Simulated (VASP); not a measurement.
Crystal: Si3Ge.

```
Si Ge
1.0
    -2.65250    2.77679    5.56967
     2.89942   -2.81975    5.71463
     2.61912    2.78637   -5.59115
Si Ge
6 2
Direct
  0.49819 0.50009 0.00673
  0.64462 0.64068 0.53122
  0.11836 0.11970 0.50888
  0.25990 0.77985 0.51590
  0.88650 0.38166 0.98852
  0.38301 0.88728 0.01068
  0.99243 0.00826 0.99553
  0.72747 0.24235 0.47663
```

The cell was built by a generator and needn't be a form met in nature.

| Property | Result |
| --- | --- |
| Program | VASP 6.6.1 |
| Task | relaxation of cell and atoms |
| Functional | PBE |
| Potentials or basis | VASP PAW PBE potentials, release 64 (Si, Ge_d) |
| Cutoff | 520 eV |
| k mesh | 6 × 6 × 6 |
| Occupations | gaussian, width 0.15 eV |
| Spin | no spin polarisation |

At the start: pressure -1.6 GPa; volume 21.64 Å³/atom.

Q: How do energy, volume and symmetry change on relaxing?

A: Over 16 steps the energy falls by 104.6 meV/atom and the volume is 21.14 Å³/atom (-2.3 %); space group I-42d (No. 122, to 0.05 Å).

Step by step:
| step | energy change (eV) | largest force (eV/Å) | pressure (GPa) | volume (Å³) |
| --- | --- | --- | --- | --- |
| 1 | 0.0000 | 2.2022 | -1.57 | 173.12 |
| 2 | -0.6810 | 0.8743 | 0.74 | 167.81 |
| 3 | -0.6860 | 0.8727 | 0.87 | 167.28 |
| 4 | -0.7889 | 0.4534 | 0.16 | 168.98 |
| 5 | -0.7934 | 0.4233 | 0.22 | 168.70 |
| 6 | -0.8192 | 0.2213 | -0.15 | 169.65 |
| 7 | -0.8201 | 0.2344 | -0.40 | 169.86 |
| 8 | -0.8274 | 0.1350 | 0.20 | 168.81 |
| 9 | -0.8279 | 0.1345 | 0.36 | 168.50 |
| 10 | -0.8336 | 0.0987 | 0.26 | 169.11 |
| 11 | -0.8344 | 0.1143 | -0.05 | 169.58 |
| 12 | -0.8345 | 0.1157 | -0.10 | 169.50 |
| 13 | -0.8361 | 0.0699 | -0.13 | 169.39 |
| 14 | -0.8361 | 0.0603 | -0.08 | 169.40 |
| 15 | -0.8366 | 0.0342 | 0.21 | 169.05 |
| 16 | -0.8366 | 0.0297 | -0.02 | 169.15 |

Final structure:
```yaml
crystal:
  lattice:
    - [-2.76358, 2.76655, 5.53045]
    - [2.76583, -2.76587, 5.53123]
    - [2.76273, 2.76513, -5.53118]
  atoms:
    - { symbol: Si, position: [0.50218, 0.50839, 0.00581] }
    - { symbol: Si, position: [0.61855, 0.63340, 0.49746] }
    - { symbol: Si, position: [0.13522, 0.13352, 0.51422] }
    - { symbol: Si, position: [0.24999, 0.75673, 0.50235] }
    - { symbol: Si, position: [0.87559, 0.38930, 0.01071] }
    - { symbol: Si, position: [0.37604, 0.87363, 0.99483] }
    - { symbol: Ge, position: [0.00239, 0.00777, 0.00595] }
    - { symbol: Ge, position: [0.75052, 0.25714, 0.50277] }
```

Run time: the PBE cell relaxation behind this (8 atoms in its input) took 11 min on 8 MPI ranks of Intel Xeon Platinum 8488C (Sapphire Rapids). Launch command: `mpirun -np 8 vasp_std > vasp.out`. The host was shared, so the time is rough.

A closer look at the VASP input:

There is a warning in the output of the VASP run above:

```
You have a (more or less) 'small supercell' and for smaller cells
it is recommended to use the reciprocal-space projection scheme!
The real-space optimization is not efficient for small cells and it
is also less accurate ...
Therefore, set LREAL=.FALSE. in the INCAR file.
```

LREAL = Auto evaluates the projectors on a real-space grid. That approximation is meant to save time in large cells, and LREAL = .FALSE. avoids its error.

So the calculation was run again with this line in the INCAR, and nothing else changed:

```
LREAL = .FALSE.
```

The warning no longer appears.

|  | first run | second run |
| --- | --- | --- |
| relaxed volume per atom (Å³) | 21.14 | 21.12 |

Here the values hardly move, which could only be known by checking.

Both runs used VASP 6.6.1, the later one in a build with local bug fixes. The second took 60 min on one core of an Intel Xeon Platinum 8375C, on a shared host.
